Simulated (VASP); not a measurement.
# WO3: excitons from the Bethe-Salpeter equation, part 2 of 3

What does the electron-hole attraction do to the spectrum of WO3? The cell has space group P4/nmm. The start is a cell from a database of measured crystal structures.

VASP 6.6.1, plane waves and PAW; the level of theory is named at each step.

So far. Step 2 (Ground state): The cell has a gap of 0.500 eV on mesh and path and a pressure of -4.4 GPa, which holds the misfit of the given cell and coordinates with this functional, and any error of cutoff, mesh and data sets. Spin-orbit coupling is left out, which can shift or reorder these edges. Forces of up to 1.1 eV/Å remain in these settings.

The database entry behind the starting cell lists a temperature of 1200 K, so it need not match the best structure at ambient conditions.

## (3) Empty bands

Level of this step: LDA, no spin polarisation; plane waves and PAW (W_sv_GW, O_GW) (VASP).

ALGO = Exact makes the empty bands from the converged ground state in one step. LOPTICS writes the k-derivatives of the orbitals (WAVEDER), which give the long-wavelength limit of the screening.

File INCAR:

```
SYSTEM = WO3
PREC = Accurate
ENCUT = 440
ISMEAR = 0
SIGMA = 0.01
LREAL = .FALSE.
GGA = CA
NBANDS = 256
LASPH = .TRUE.
ALGO = Exact
NELM = 1
LWAVE = .TRUE.
LCHARG = .FALSE.
LOPTICS = .TRUE.
NEDOS = 1000
CSHIFT = 0.1
```

File POSCAR:

```
WO3
1.0
    5.3031000000      0.0000000000      0.0000000000
    0.0000000000      5.3031000000      0.0000000000
    0.0000000000      0.0000000000      3.9348000000
W O
2 6
Direct
    0.5000000000      0.0000000000      0.9336000000
    0.0000000000      0.5000000000      0.0664000000
    0.2500000000      0.7500000000      0.0000000000
    0.7500000000      0.7500000000      0.0000000000
    0.7500000000      0.2500000000      0.0000000000
    0.2500000000      0.2500000000      0.0000000000
    0.5000000000      0.0000000000      0.4940000000
    0.0000000000      0.5000000000      0.5060000000
```

File KPOINTS:

```
Automatic mesh
0
Gamma
4 4 6
0 0 0
```

PAW data sets: W_sv_GW and O_GW (LDA family, release 64).

Launch:

```sh
mpirun -np 8 vasp_std
```

The program printed:

```text
[banner, memory and clock lines left out]
running    8 mpi-ranks, on    1 nodes
 distrk:  each k-point on    8 cores,    1 groups
 distr:  one band on    1 cores,    8 groups

 POSCAR found type information on POSCAR W O
 POSCAR found :  2 types and       8 ions
 [... a notice as in an earlier step ...]

 LDA part: xc-table for (Slater(with rela. corr.)+CA(PZ))
 , standard interpolation
 found WAVECAR, reading the header
  number of bands has changed, file:    40 present:   256
  trying to continue reading WAVECAR, but it might fail
 POSCAR, INCAR and KPOINTS ok, starting setup
 FFT: planning ... GRIDC
 FFT: planning ... GRID_SOFT
 FFT: planning ... GRID
 reading WAVECAR
 random initialization beyond band           40
 the WAVECAR file was read successfully
 initial charge from wavefunction
 entering main loop
       N       E                     dE             d eps       ncg     rms          rms(c)
DIA:   1    -0.840235085448E+02   -0.84024E+02    0.00000E+00     0   0.000E+00
   1 F= -.84023509E+02 E0= -.84023509E+02  d E =-.115608E-28
 writing wavefunctions
 optical routines
 imaginary and real dielectric function
 recalculating local potential from charge density
 direction            1
 direction            2
 direction            3
```

Run time: 1.8 min. Hardware: 8 MPI ranks of Intel Xeon Platinum 8259CL at 2.50GHz (Skylake/Cascade Lake), shared host; peak memory 4.1 GiB.

Parts of OUTCAR (step 3):

```text
 Found     24 irreducible k-points:

   k-points           NKPTS =     24   k-points in BZ     NKDIM =     24   number of bands    NBANDS=    256

   NELECT =      64.0000    total number of electrons

 E-fermi :   1.8337

 k-point     1 :       0.0000    0.0000    0.0000
  band No.  band energies     occupation
    ...
     28       0.1714      2.00000
     29       0.5044      2.00000
     30       0.5856      2.00000
     31       0.5856      2.00000
     32       1.7495      2.00000
     33       2.2584      0.00000
     34       3.2848      0.00000
     35       3.2848      0.00000
     36       6.6818      0.00000
     37       6.7353      0.00000
    ...

 k-point     2 :       0.2500    0.0000    0.0000
  band No.  band energies     occupation
    ...
     28      -0.1523      2.00000
     29      -0.0189      2.00000
     30       0.1066      2.00000
     31       0.5712      2.00000
     32       1.4707      2.00000
     33       3.4749      0.00000
     34       3.8017      0.00000
     35       3.9771      0.00000
     36       6.1267      0.00000
     37       6.2632      0.00000
    ...

  Total       -4.0042918     -4.0042918     -1.0103446      0.0000000      0.0000000      0.0000000
  in kB      -57.9767681    -57.9767681    -14.6284331      0.0000000      0.0000000      0.0000000
  external PRESSURE =     -43.5273231 kB  Pullay stress =       0.0000000 kB

 POSITION                                       TOTAL-FORCE (eV/Angst)
 -----------------------------------------------------------------------------------
      2.65155      0.00000      3.67353        -0.000000      0.000000      0.951037
      0.00000      2.65155      0.26127        -0.000000      0.000000     -0.951037
      1.32577      3.97732      0.00000        -0.000000      0.000000      0.000000
      3.97732      3.97732      0.00000        -0.000000      0.000000      0.000000
      3.97732      1.32577      0.00000         0.000000     -0.000000      0.000000
      1.32577      1.32577      0.00000         0.000000     -0.000000      0.000000
      2.65155      0.00000      1.94379        -0.000000      0.000000     -1.060598
      0.00000      2.65155      1.99101        -0.000000      0.000000      1.060598
 -----------------------------------------------------------------------------------
    total drift:                               -0.000000      0.000000      0.000000

  FREE ENERGIE OF THE ION-ELECTRON SYSTEM (eV)
  ---------------------------------------------------
  free  energy   TOTEN  =       -84.0235085448 eV

  energy  without entropy=      -84.0235085448  energy(sigma->0) =      -84.02350854

 plasma frequency squared (from intraband transitions) (eV^2)
  --------------------------------------------------------------------------------------
       0.000       0.000      -0.000
       0.000       0.000      -0.000
      -0.000      -0.000       0.000

[... 8 parts as in an earlier step ...]

[... 5 further parts left out ...]
```

The gap is read on the k-mesh alone, so it is an upper bound where the band edges lie off the mesh.

A gap read on the k-mesh alone can miss the band edges.

Numbers from this step:

```
gap on the k-mesh              : 0.5002 eV
least direct gap on the k-mesh : 0.5089 eV
```

WAVECAR now holds 256 bands for 64 electrons. Its independent-particle dielectric tensor has xx, yy, zz = 9.5, 9.5, 5.8 on this mesh, which isn't tested for convergence in mesh or bands and lacks local fields.

## (4) G0W0

This step: G0W0 on LDA, no spin polarisation; plane waves and PAW (W_sv_GW, O_GW) (VASP 6.6.1).

G0W0 keeps orbitals and screening fixed and shifts each of the lowest NBANDSGW levels once. LWAVE keeps the quasiparticle levels in WAVECAR, and the W files hold the screened interaction for the next step.

File INCAR:

```
SYSTEM = WO3
PREC = Accurate
ENCUT = 440
ISMEAR = 0
SIGMA = 0.01
LREAL = .FALSE.
GGA = CA
NBANDS = 256
LASPH = .TRUE.
ALGO = EVGW0
NELMGW = 1
ENCUTGW = 100
NOMEGA = 48
PRECFOCK = Fast
NBANDSGW = 40
LWAVE = .TRUE.
LCHARG = .FALSE.
```

POSCAR is that of step 3.

KPOINTS is that of step 3.

Launch:

```sh
mpirun -np 8 vasp_std
```

The program printed:

```text
[banner, memory and clock lines left out]
running    8 mpi-ranks, on    1 nodes
 distrk:  each k-point on    8 cores,    1 groups
 distr:  one band on    1 cores,    8 groups

 POSCAR found type information on POSCAR W O
 POSCAR found :  2 types and       8 ions
 [... a notice as in an earlier step ...]

|                                                                             |
|           W    W    AA    RRRRR   N    N  II  N    N   GGGG   !!!           |
|           W    W   A  A   R    R  NN   N  II  NN   N  G    G  !!!           |
|           W    W  A    A  R    R  N N  N  II  N N  N  G       !!!           |
|           W WW W  AAAAAA  RRRRR   N  N N  II  N  N N  G  GGG   !            |
|           WW  WW  A    A  R   R   N   NN  II  N   NN  G    G                |
|           W    W  A    A  R    R  N    N  II  N    N   GGGG   !!!           |
|                                                                             |
|     The default for ENCUTGWSOFT is different in this version of VASP.       |
|     please manually set ENCUTGWSOFT =100 in the INCAR file.                 |
|                                                                             |

 LDA part: xc-table for (Slater(with rela. corr.)+CA(PZ))
 , standard interpolation
 found WAVECAR, reading the header
 POSCAR, INCAR and KPOINTS ok, starting setup
 FFT: planning ... GRIDC
 FFT: planning ... GRID_SOFT
 FFT: planning ... GRID
 reading WAVECAR
 the WAVECAR file was read successfully
 initial charge from wavefunction
 available memory per node:     64.87 GB, setting MAXMEM to     66430

 The Fermi energy was updated, please check that it is located mid-gap
 values below the HOMO (VB) or above the LUMO (CB) will cause erroneous energies
 E-fermi :   2.0083

 calculate exact exchange contribution
 the WAVEDER file was read successfully
|                                                                             |
|           W    W    AA    RRRRR   N    N  II  N    N   GGGG   !!!           |
|           W    W   A  A   R    R  NN   N  II  NN   N  G    G  !!!           |
|           W    W  A    A  R    R  N N  N  II  N N  N  G       !!!           |
|           W WW W  AAAAAA  RRRRR   N  N N  II  N  N N  G  GGG   !            |
|           WW  WW  A    A  R   R   N   NN  II  N   NN  G    G                |
|           W    W  A    A  R    R  N    N  II  N    N   GGGG   !!!           |
|                                                                             |
|     Automatic setting of frequency mesh for GW failed. Frequency mesh       |
|     properly not suitable for determining QP energies. Consider             |
|     increasing number of kpoints.                                           |
|                                                                             |

energies w=
    0.000    0.000    1.074    0.000    2.144    0.000    3.205    0.000
    4.256    0.000    5.292    0.000    6.311    0.000    7.313    0.000
    8.297    0.000    9.264    0.000   10.213    0.000   11.147    0.000
   12.067    0.000   12.976    0.000   13.875    0.000   14.769    0.000
   15.660    0.000   16.551    0.000   17.446    0.000   18.348    0.000
   19.263    0.000   20.193    0.000   21.145    0.000   22.123    0.000
   23.134    0.000   24.184    0.000   25.282    0.000   26.437    0.000
   27.658    0.000   28.959    0.000   30.355    0.000   31.864    0.000
   33.507    0.000   35.312    0.000   37.312    0.000   39.552    0.000
   42.085    0.000   44.986    0.000   48.351    0.000   52.312    0.000
   57.055    0.000   62.847    0.000   70.088    0.000   79.406    0.000
   91.840    0.000  109.247    0.000  135.307    0.000  178.478    0.000
 responsefunction array rank=     264
 LDA part: xc-table for (Slater(with rela. corr.)+CA(PZ))
 , standard interpolation

 min. memory requirement per mpi rank    435.0 MB, per node   3480.2 MB

 allocating   6 responsefunctions rank=   264
 shmem allocating  48 responsefunctions rank=   264
 response function shared by NCSHMEM nodes    1
 Doing            6  frequencies on each core in blocks of           48
NQ=   1    0.0000    0.0000    0.0000,
|.........|.........|.........|.........|.........|.........|.........|.........
 performed       1867000 updates of chi_q(r,r)
[... 20 lines left out ...]
 total number of BLAS operations       7422.99 Gflops
NQ=   7    0.0000    0.0000    0.1667,
|.........|.........|.........|.........|.........|.........|.........|.........
 performed      16838000 updates of chi_q(r,r)
 total number of BLAS operations       8607.68 Gflops
NQ=   8    0.2500    0.0000    0.1667,
|.........|.........|.........|.........|.........|.........|.........|.........
 performed      20016000 updates of chi_q(r,r)
 total number of BLAS operations      10209.67 Gflops
NQ=   9    0.5000    0.0000    0.1667,
|.........|.........|.........|.........|.........|.........|.........|.........
 performed      22539000 updates of chi_q(r,r)
 total number of BLAS operations      11451.14 Gflops
NQ=  10    0.2500    0.2500    0.1667,
|.........|.........|.........|.........|.........|.........|.........|.........
 performed      25881000 updates of chi_q(r,r)
 total number of BLAS operations      13122.30 Gflops
NQ=  11    0.5000    0.2500    0.1667,
|.........|.........|.........|.........|.........|.........|.........|.........
 performed      29059000 updates of chi_q(r,r)
 total number of BLAS operations      14711.55 Gflops
NQ=  12    0.5000    0.5000    0.1667,
|.........|.........|.........|.........|.........|.........|.........|.........
 performed      31336000 updates of chi_q(r,r)
 total number of BLAS operations      15868.53 Gflops
NQ=  13    0.0000    0.0000    0.3333,
|.........|.........|.........|.........|.........|.........|.........|.........
 performed      33613000 updates of chi_q(r,r)
 total number of BLAS operations      17043.95 Gflops
NQ=  14    0.2500    0.0000    0.3333,
|.........|.........|.........|.........|.........|.........|.........|.........
 performed      36791000 updates of chi_q(r,r)
 total number of BLAS operations      18620.51 Gflops
NQ=  15    0.5000    0.0000    0.3333,
|.........|.........|.........|.........|.........|.........|.........|.........
 performed      39314000 updates of chi_q(r,r)
 total number of BLAS operations      19882.08 Gflops
NQ=  16    0.2500    0.2500    0.3333,
|.........|.........|.........|.........|.........|.........|.........|.........
 performed      42656000 updates of chi_q(r,r)
 total number of BLAS operations      21553.24 Gflops
NQ=  17    0.5000    0.2500    0.3333,
|.........|.........|.........|.........|.........|.........|.........|.........
 performed      45834000 updates of chi_q(r,r)
 total number of BLAS operations      23168.02 Gflops
NQ=  18    0.5000    0.5000    0.3333,
|.........|.........|.........|.........|.........|.........|.........|.........
 performed      48111000 updates of chi_q(r,r)
 total number of BLAS operations      24288.56 Gflops
NQ=  19    0.0000    0.0000    0.5000,
|.........|.........|.........|.........|.........|.........|.........|.........
 performed      49978000 updates of chi_q(r,r)
 total number of BLAS operations      25252.58 Gflops
NQ=  20    0.2500    0.0000    0.5000,
|.........|.........|.........|.........|.........|.........|.........|.........
 performed      52828000 updates of chi_q(r,r)
 total number of BLAS operations      26747.22 Gflops
NQ=  21    0.5000    0.0000    0.5000,
|.........|.........|.........|.........|.........|.........|.........|.........
 performed      55105000 updates of chi_q(r,r)
 total number of BLAS operations      27904.20 Gflops
NQ=  22    0.2500    0.2500    0.5000,
|.........|.........|.........|.........|.........|.........|.........|.........
 performed      57955000 updates of chi_q(r,r)
 total number of BLAS operations      29329.61 Gflops
NQ=  23    0.5000    0.2500    0.5000,
|.........|.........|.........|.........|.........|.........|.........|.........
 performed      60805000 updates of chi_q(r,r)
 total number of BLAS operations      30824.26 Gflops
NQ=  24    0.5000    0.5000    0.5000,
|.........|.........|.........|.........|.........|.........|.........|.........
 performed      62672000 updates of chi_q(r,r)
 total number of BLAS operations      31803.51 Gflops
 resolving degeneracies of screened two electron integrals

 calculate QP shifts <psi_nk| G(iteration)W_0 |psi_nk>: iteration 1
 writing wavefunctions
 entering main loop
```

It took 18 min on 8 MPI ranks; peak memory 3.5 GiB.

Parts of OUTCAR (step 4):

```text
 Found     24 irreducible k-points:

   k-points           NKPTS =     24   k-points in BZ     NKDIM =     96   number of bands    NBANDS=    256

   NELECT =      64.0000    total number of electrons

 E-fermi :   2.0083

 QP shifts <psi_nk| G(iteration)W_0 |psi_nk>: iteration 1
 for sc-GW calculations column KS-energies equals QP-energies in previous step
 and V_xc(KS)=  KS-energies - (<T + V_ion + V_H > + <T+V_H+V_ion>^1  + <V_x>^1)
 k-point   1 :       0.0000    0.0000    0.0000
  band No.  KS-energies  QP-energies   sigma(KS)   V_xc(KS)     V^pw_x(r,r')   Z            occupation Imag(sigma)
    ...
     29       0.5044       0.2133     -19.7378     -19.3385     -24.3416       0.7290       2.0000       0.5531
     30       0.5856       0.3953     -20.1543     -19.8959     -24.5160       0.7361       2.0000       0.5048
     31       0.5856       0.3953     -20.1543     -19.8959     -24.5160       0.7361       2.0000       0.5048
     32       1.7495       1.6281     -20.5926     -20.4262     -25.1618       0.7293       2.0000       0.4843
     33       2.2584       3.4397     -14.7116     -16.1898     -11.2513       0.7991       0.0000      -0.2697
     34       3.2848       4.6051     -15.0178     -16.6924     -11.7402       0.7884       0.0000      -0.2850
     35       3.2848       4.6051     -15.0178     -16.6924     -11.7402       0.7884       0.0000      -0.2850
     36       6.6818       8.2376     -15.7982     -17.7405     -11.8152       0.8010       0.0000      -0.3497
    ...

 k-point   2 :       0.2500    0.0000    0.0000
  band No.  KS-energies  QP-energies   sigma(KS)   V_xc(KS)     V^pw_x(r,r')   Z            occupation Imag(sigma)
    ...
     29      -0.0189      -0.2731     -20.2276     -19.8842     -24.6805       0.7404       2.0000       0.5218
     30       0.1066      -0.1925     -19.1460     -18.7374     -23.6223       0.7320       2.0000       0.5737
     31       0.5712       0.3533     -19.7709     -19.4723     -24.2198       0.7298       2.0000       0.5404
     32       1.4707       1.3179     -20.3328     -20.1230     -24.8874       0.7280       2.0000       0.4992
     33       3.4749       4.6807     -15.7962     -17.3443     -12.6711       0.7789       0.0000      -0.2888
     34       3.8017       5.1431     -15.4446     -17.1534     -12.1798       0.7850       0.0000      -0.3031
     35       3.9771       5.3193     -15.7965     -17.5149     -12.6643       0.7811       0.0000      -0.3013
     36       6.1267       7.6773     -16.6558     -18.6722     -12.8206       0.7689       0.0000      -0.4624
    ...

 k-point   3 :       0.5000    0.0000    0.0000
  band No.  KS-energies  QP-energies   sigma(KS)   V_xc(KS)     V^pw_x(r,r')   Z            occupation Imag(sigma)
    ...
     29      -0.2618      -0.5829     -19.6482     -19.2132     -24.1757       0.7379       2.0000       0.5660
     30      -0.2618      -0.5829     -19.6482     -19.2132     -24.1757       0.7379       2.0000       0.5660
     31       0.9378       0.7334     -19.9364     -19.6560     -24.4758       0.7290       2.0000       0.5313
     32       0.9378       0.7334     -19.9364     -19.6560     -24.4758       0.7290       2.0000       0.5313
     33       4.8733       6.2749     -16.0705     -17.8759     -12.5334       0.7763       0.0000      -0.3740
     34       4.8733       6.2749     -16.0705     -17.8759     -12.5334       0.7763       0.0000      -0.3740
     35       5.2171       6.6826     -16.5677     -18.4703     -13.1365       0.7703       0.0000      -0.3864
     36       5.2171       6.6826     -16.5677     -18.4703     -13.1365       0.7703       0.0000      -0.3864
    ...

[... 8 parts as in an earlier step ...]

[... 5 further parts left out ...]
```

This step gave:

```yaml
quasiparticle_gap_on_the_mesh: 1.803 eV
smallest_direct_quasiparticle_gap_on_the_mesh: 1.812 eV
gap_of_the_starting_orbitals_on_the_mesh: 0.5002 eV
```

GW takes the gap from 0.500 to 1.803 eV. Spin-orbit coupling is left out. The value holds for 256 bands, ENCUTGW = 100 eV and this mesh, and isn't shown to be converged in them. VASP warns that the automatic setting of its frequency mesh failed and advises more k points, so the value is in doubt.

## Correction: the frequency grid was too coarse

The log of the run of step 4 flags a fault:

```text
|     Automatic setting of frequency mesh for GW failed. Frequency mesh       |
|     properly not suitable for determining QP energies. Consider             |
|     increasing number of kpoints.                                           |
```

With NOMEGA = 48 and the range left to VASP, the grid reaches 178 eV, and near 10 eV its points lie 0.95 eV apart. Its first step, 1.07 eV, is too large beside a starting gap of 0.50 eV. The warning suggests more k points, but the grid itself can be refined on the same mesh. A coarse grid also brings a wide broadening, because the default CSHIFT goes as OMEGAMAX/NOMEGA, and that shifts the quasiparticle levels.

The rerun takes more frequencies, sets the end of the grid's dense part (OMEGAMAX), and fixes CSHIFT so that grid and broadening can be tested one at a time. After a fresh ground state and empty bands, the GW step runs with these changes:

```diff
-NOMEGA = 48
+NOMEGA = 384
+MAXMEM = 1400
+OMEGAMAX = 30
+CSHIFT = 0.2
```

MAXMEM only caps each rank's memory. One finer run alone wouldn't show convergence, so it is part of a series:

| run | NOMEGA | OMEGAMAX (eV) | CSHIFT (eV) | spacing near 10 eV (eV) | grid warning | gap (eV) | wall time |
| --- | --- | --- | --- | --- | --- | --- | --- |
| first run | 48 | default | default | 0.95 | yes | 1.803 | 18 min |
| the same again | 48 | default | default | 0.95 | yes | 1.803 | 11 min |
| test | 192 | 30 | 0.4 | 0.19 | no | 1.496 | 13 min |
| test | 192 | 30 | 0.2 | 0.19 | no | 1.464 | 12 min |
| rerun | 384 | 30 | 0.2 | 0.15 | no | 1.465 | 16 min |
| test | 384 | 30 | 0.1 | 0.15 | no | 1.455 | 17 min |

Doubling the grid from 192 to 384 points moves the gap by 1 meV, and the warning is gone. Halving the broadening from 0.4 to 0.2 eV moves it by 32 meV, and halving it again by 10 meV. The rerun is thus converged in the frequency integration to about 0.02 eV. The first run was on 8 MPI ranks of Intel Xeon Platinum 8259CL at 2.50GHz (Skylake/Cascade Lake), shared host. The new runs used another build of VASP 6.6.1, on 16 MPI ranks of AMD EPYC (Zen 4) in a virtual machine, shared host.

The quasiparticle gap on this mesh is 1.46 eV, not 1.80 eV: the first grid put it 0.34 eV (23 %) too high. The GW correction to the starting gap is +0.96 eV in place of +1.30 eV. The smallest direct gap goes from 1.81 to 1.47 eV. Anything else that rests on VASP's first quasiparticle levels still carries the first grid's error. The reruns keep the bands, response cutoff and k mesh of the first, so they say nothing about convergence in those.

(Continued in part 3 of 3.)

[Lines on the potential files, build, host, timing and source positions are cut from VASP's logs without a mark.]

[Logs are printed without paths, hosts, clocks, repeated set-up lines and the standing remarks that a program may print on its own settings, such as how far it seeks lower states.]

[Hosts, paths, dates, database ids (printed as entryN), source tags and the programs' standing remarks are cut or masked in the printed files.]

[Pressures printed for these runs are not shown converged in the cutoff: they can be off by several GPa and have the wrong sign.]

[In band tables of VASP the shares of atoms and orbitals are scaled to a sum of 1 inside the atoms' spheres.]
